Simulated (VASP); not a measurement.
# SiGe (Pmma) in VASP: G0W0 quasiparticle levels with PBE

Aim: the G0W0 quasiparticle levels of SiGe with PBE.

All numbers are computed with VASP 6.6.1; they aren't measurements. Logs are shortened: lines on timing, memory, paths and dates and some standing lists are left out, and cuts for length are marked.

## Step 1: The cell of the first run

The structure is orthorhombic, space group Pmma (No. 51). Conventional cell: a = 3.925 Å, b = 3.931 Å, c = 5.537 Å, α = 90.00°, β = 90.00°, γ = 90.00°. Si (site symmetry mm2) has 2 Si at 2.37 Å and 2 Ge at 2.40 Å within 3.1 Å. Within 3.2 Å of Ge (site symmetry mm2) lie 2 Si at 2.40 Å and 2 Ge at 2.44 Å.

## Step 2: G0W0 quasiparticle levels, PBE

The input, POSCAR:

```
SiGe
1.0
    3.9252813494      0.0000000000      0.0000000000
    0.0000000000      3.9305886230      0.0000000000
    0.0000000000      0.0000000000      5.5368564565
Si Ge
2 2
Direct
    0.7500000000      0.0000000000      0.8799877307
    0.2500000000      0.0000000000      0.1200122693
    0.2500000000      0.5000000000      0.3693836834
    0.7500000000      0.5000000000      0.6306163166
```

The input, INCAR.step1:

```
SYSTEM = SiGe
  PREC = Accurate
  ENCUT = 500
  EDIFF = 1E-8
  ISMEAR = 0
  SIGMA = 0.01
  LREAL = .False.
  LASPH = .True.
  NELM = 60
  ALGO = Normal
  LWAVE = .True.
  LCHARG = .False.
  GGA = PE
```

The input, INCAR.step2:

```
SYSTEM = SiGe
  PREC = Accurate
  ENCUT = 500
  EDIFF = 1E-8
  ISMEAR = 0
  SIGMA = 0.01
  LREAL = .False.
  LASPH = .True.
  NELM = 1
  ALGO = Exact
  LWAVE = .True.
  LCHARG = .False.
  GGA = PE
  NBANDS = 339
  LOPTICS = .True.
  ISTART = 1
```

The input, INCAR.step3:

```
SYSTEM = SiGe
  PREC = Accurate
  ENCUT = 500
  EDIFF = 1E-8
  ISMEAR = 0
  SIGMA = 0.01
  LREAL = .False.
  LASPH = .True.
  ALGO = EVGW0
  LWAVE = .False.
  LCHARG = .False.
  GGA = PE
  NELMGW = 1
  NBANDS = 339
  ENCUTGW = 140.0
  NOMEGA = 96
  PRECFOCK = Fast
  ISTART = 1
  NBANDSGW = 26
  OMEGAMAX = 30
```

The input, KPOINTS:

```
Automatic mesh
0
Gamma
  4 4 2
  0 0 0
```

Potentials or basis: VASP PAW PBE potentials, release 64 (Si_GW, Ge_d_GW).

Launch:

```bash
> cat potpaw_PBE.64/Si_GW/POTCAR potpaw_PBE.64/Ge_d_GW/POTCAR > POTCAR
> cp INCAR.step1 INCAR
> mpirun -np 1 vasp_std > vasp.out
> cp INCAR.step2 INCAR
> mpirun -np 1 vasp_std > vasp.out
> cp INCAR.step3 INCAR
> mpirun -np 1 vasp_std > vasp.out
```

OUTCAR:

```text
SYSTEM = SiGe
   PREC = Accurate
   ENCUT = 500
   EDIFF = 1E-8
   ISMEAR = 0
   LREAL = .False.
   LASPH = .True.
   GGA = PE
   NELMGW = 1
   ENCUTGW = 140.0
   PRECFOCK = Fast
   ISTART = 1

 ion  position               nearest neighbor table
   1  0.750  0.000  0.880-   2 2.37   2 2.37   4 2.40   4 2.40
   2  0.250  0.000  0.120-   1 2.37   1 2.37   3 2.40   3 2.40
   3  0.250  0.500  0.369-   2 2.40   2 2.40   4 2.44   4 2.44
   4  0.750  0.500  0.631-   1 2.40   1 2.40   3 2.44   3 2.44

  LATTYP: Found a simple orthorhombic cell.
 ALAT       =     3.9252813494
 B/A-ratio  =     1.0013520747
 C/A-ratio  =     1.4105629543

  Lattice vectors:

 A1 = (   3.9252813494,   0.0000000000,   0.0000000000)
 A2 = (   0.0000000000,   3.9305886230,   0.0000000000)
 A3 = (   0.0000000000,   0.0000000000,   5.5368564565)

Analysis of symmetry for initial positions (statically):
=====================================================================
 Subroutine PRICEL returns:
 Original cell was already a primitive cell.

 Routine SETGRP: Setting up the symmetry group for a
 simple orthorhombic supercell.

 Subroutine GETGRP returns: Found  8 space group operations
 (whereof  4 operations were pure point group operations)
 out of a pool of  8 trial point group operations.

The static configuration has the point symmetry C_2h.
 The point group associated with its full space group is D_2h.

Analysis of symmetry for dynamics (positions and initial velocities):
=====================================================================
 Subroutine PRICEL returns:
 Original cell was already a primitive cell.

 Routine SETGRP: Setting up the symmetry group for a
 simple orthorhombic supercell.

 Subroutine GETGRP returns: Found  8 space group operations
 (whereof  4 operations were pure point group operations)
 out of a pool of  8 trial point group operations.

The dynamic configuration has the point symmetry C_2h.
 The point group associated with its full space group is D_2h.

 Subroutine INISYM returns: Found  8 space group operations
 (whereof  4 operations are pure point group operations),
 and found     1 'primitive' translations

----------------------------------------------------------------------------------------

                                     Primitive cell

  volume of cell :      85.4263
[... 43 lines left out ...]
 Subroutine IBZKPT returns following result:
 ===========================================

 Found     18 irreducible k-points:

 Following reciprocal coordinates:
            Coordinates               Weight
  0.000000  0.000000  0.000000      1.000000
  0.250000  0.000000  0.000000      2.000000
  0.500000  0.000000  0.000000      1.000000
  0.000000  0.250000  0.000000      2.000000
  0.250000  0.250000  0.000000      4.000000
  0.500000  0.250000  0.000000      2.000000
[... 10 lines left out ...]
  0.250000  0.500000  0.500000      2.000000
  0.500000  0.500000  0.500000      1.000000
   k-points           NKPTS =     18   k-points in BZ     NKDIM =     32   number of bands    NBANDS=    339
   number of dos      NEDOS =    301   number of ions     NIONS =      4
   total plane-waves  NPLWV =  36000
   dimension x,y,z NGX =    30 NGY =   30 NGZ =   40
   dimension x,y,z NGXF=    60 NGYF=   60 NGZF=   80
   ions per type =               2   2
   NGX,Y,Z   is equivalent  to a cutoff of  12.71, 12.69, 12.01 a.u.
   NGXF,Y,Z  is equivalent  to a cutoff of  25.41, 25.38, 24.02 a.u.
 SYSTEM =  SiGe
   PREC   = accura    normal or accurate (medium, high low for compatibility)
   ISTART =      1    job   : 0-new  1-cont  2-samecut
   ICHARG =      0    charge: 1-file 2-atom 10-const
   ISPIN  =      1    spin polarized calculation?
   LNONCOLLINEAR =      F non collinear calculations
   LSORBIT =      F    spin-orbit coupling
   LASPH  =      T    aspherical Exc in radial PAW
   ENCUT  =  500.0 eV  36.75 Ry    6.06 a.u.   7.16  7.17 10.09*2*pi/ulx,y,z
   NELM   =     60;   NELMIN=  2; NELMDL=  0     # of ELM steps
   EDIFF  = 0.1E-07   stopping-criterion for ELM
   LREAL  =      F    real-space projection
   EDIFFG = 0.1E-06   stopping-criterion for IOM
   NSW    =      0    number of steps for IOM
   IBRION =     -1    ionic relax: 0-MD 1-quasi-New 2-CG
   NFREE  =      0    steps in history (QN), initial steepest desc. (CG)
   ISIF   =      0    stress and relaxation
   ISYM   =      3    0-nonsym 1-usesym 2-fastsym
   POTIM  = 0.5000    time-step for ionic-motion
   TEBEG  =    0.0;   TEEND  =   0.0 temperature during run
   PSTRESS=    0.0 pullay stress
   NELECT =      36.0000    total number of electrons
   NUPDOWN=      -1.0000    fix difference up-down
   EMIN   =  10.00;   EMAX   =-10.00  energy-range for DOS
   EFERMI =   0.00;   METHOD = LEGACY
   ISMEAR =     0;   SIGMA  =   0.01  broadening in eV -4-tet -1-fermi 0-gaus
   EFERMI_NEDOS =   21; number of points for ismear=-14 and -15
   IALGO  =     38    algorithm
   IMIX   =      4    mixing-type and parameters
     AMIX     =   0.40;   BMIX     =  1.00
     AMIX_MAG =   1.60;   BMIX_MAG =  1.00
  volume/ion in A,a.u.               =      21.36       144.12
  Fermi-wavevector in a.u.,A,eV,Ry     =   1.227378  2.319409 20.496599  1.506458
  Thomas-Fermi vector in A             =   2.362344
   LORBIT       =      0    0 simple, 1 ext, 2 COOP (PROOUT), +10 PAW based schemes
   GGA     = PE    functional components
   LHFCALC =     T    Hartree Fock is set to
   PRECFOCK=fast      Normal, Fast or Accurate (Low or Medium for compatibility)
   ENCUT4O =  -1.0   cutoff for four orbital integrals eV
   NKREDX  =     1    reduce k-point grid by
   NKREDY  =     1    reduce k-point grid by
   NKREDZ  =     1    reduce k-point grid by
   AEXX    =    1.0000 exact exchange contribution
   HFSCREEN=    0.0000 screening length (either q_TF or 0.3 A-1)
   HFSCREENC=   0.0000 screening length for correlation (either q_TF or 0.3 A-1)
   ENCUTFOCK=  -1.0 apply spherical cutoff to Coloumb kernel
   IVDW    =     0    specifies the selected vdW correction
   LEPSILON=     F    determine dielectric tensor
   LRPA    =     F    only Hartree local field effects (RPA)
   LRPAFORCE           =     F    calculate RPA forces
   ENCUTGW             = 140.0    cutoff for response function in eV
   ENCUTGWSOFT         = 112.0    soft cutoff for Coulomb kernel in GW response function in eV
   ENCUTLF             =  -1.0    cutoff for local field effects
   NELMGW              =     1    number of iterations in solving QP/BSE equation
   NELMHF              =     1    number of iterations in the inner HF iteration
   NKREDLFX            =     1    NKREDLFY  =   1   NKREDLFZ  =   1
 non-spin polarized calculation
 Gauss-broadening in eV      SIGMA  =   0.01
  energy-cutoff  :      500.00
  volume of cell :       85.43
 maximum number of plane-waves:      2212
 NGX is ok and might be reduce to    30
  NGX = 16; NGY = 16; NGZ = 24
   NGX = 15   NGY = 15   NGZ = 21
 maximum number of plane-waves:       330

 QP shifts <psi_nk| G(iteration)W_0 |psi_nk>: iteration 1
 for sc-GW calculations column KS-energies equals QP-energies in previous step
 and V_xc(KS)=  KS-energies - (<T + V_ion + V_H > + <T+V_H+V_ion>^1  + <V_x>^1)

 k-point   1 :       0.0000    0.0000    0.0000
  band No.  KS-energies  QP-energies   sigma(KS)   V_xc(KS)     V^pw_x(r,r')   Z            occupation Imag(sigma)

      1     -20.4692     -23.5212     -27.6127     -22.9879     -37.9682       0.6599       2.0000       0.3099
      2     -20.3792     -23.4454     -27.6416     -23.0287     -37.9792       0.6647       2.0000       0.3154
      3     -20.3719     -23.4400     -27.6582     -23.0261     -37.9817       0.6623       2.0000       0.3076
      4     -20.3334     -23.4275     -27.7165     -23.0602     -38.0381       0.6645       2.0000       0.2987
      5     -20.3267     -23.4453     -27.7511     -23.0811     -38.0700       0.6678       2.0000       0.3166
      6     -20.2770     -23.3923     -27.8070     -23.1268     -38.1168       0.6656       2.0000       0.2984
[... 528 lines left out ...]
     25       9.0685       9.0610      -9.9901      -9.9800      -4.9862       0.7434       0.0000      -0.1812
     26       9.0685       9.0610      -9.9901      -9.9800      -4.9862       0.7434       0.0000      -0.1812
```

Wall time 43 min (1 thread of Intel Xeon Platinum 8259CL at 2.50GHz (Skylake/Cascade Lake), shared host); peak memory 2 GiB.

Results:

| Property | Result |
| --- | --- |
| Quasiparticle gap | 0.85 eV |
| Least direct quasiparticle gap | 1.05 eV |
| Band gap of the starting levels on the mesh | 0.37 eV |
| Least direct gap of the starting levels on the mesh | 0.58 eV |

Caveat: the k points lie up to 0.57 Å⁻¹ apart; screening cutoff and mesh are small and nothing is extrapolated, so the quasiparticle values aren't converged.

A second look at the settings:

The output of the VASP run above holds a warning:

```
Automatic setting of frequency mesh for GW failed. Frequency mesh
properly not suitable for determining QP energies. Consider
increasing number of kpoints.
```

The frequency grid, with NOMEGA = 96 and OMEGAMAX = 30, is too coarse for a Kohn–Sham gap of 0.37 eV. The warning speaks of k-points, but it appears when OMEGAMAX/NOMEGA is more than about half the Kohn–Sham gap, and a denser frequency grid ends it on the same k mesh.

So the calculation was run again with this line in the INCAR, and nothing else changed:

```
NOMEGA = 192
```

The warning no longer appears. A third run, with NOMEGA = 288, tests whether that is enough.

|  | first run | second run | third run |
| --- | --- | --- | --- |
| quasiparticle gap (eV) | 0.85 | 0.83 | 0.83 |
| least direct quasiparticle gap (eV) | 1.05 | 1.03 | 1.03 |

Here the coarse grid did little harm: the three values of the gap lie within 0.02 eV, and those of the direct gap within 0.02 eV. That could only be known by checking. The k mesh, the bands and the response cutoff are unchanged, so this says nothing about their convergence.

All runs used VASP 6.6.1, the later ones in a build with local bug fixes that don't change this comparison. The second took 27 min on one core of an Intel Xeon 6975P-C, on a shared host.
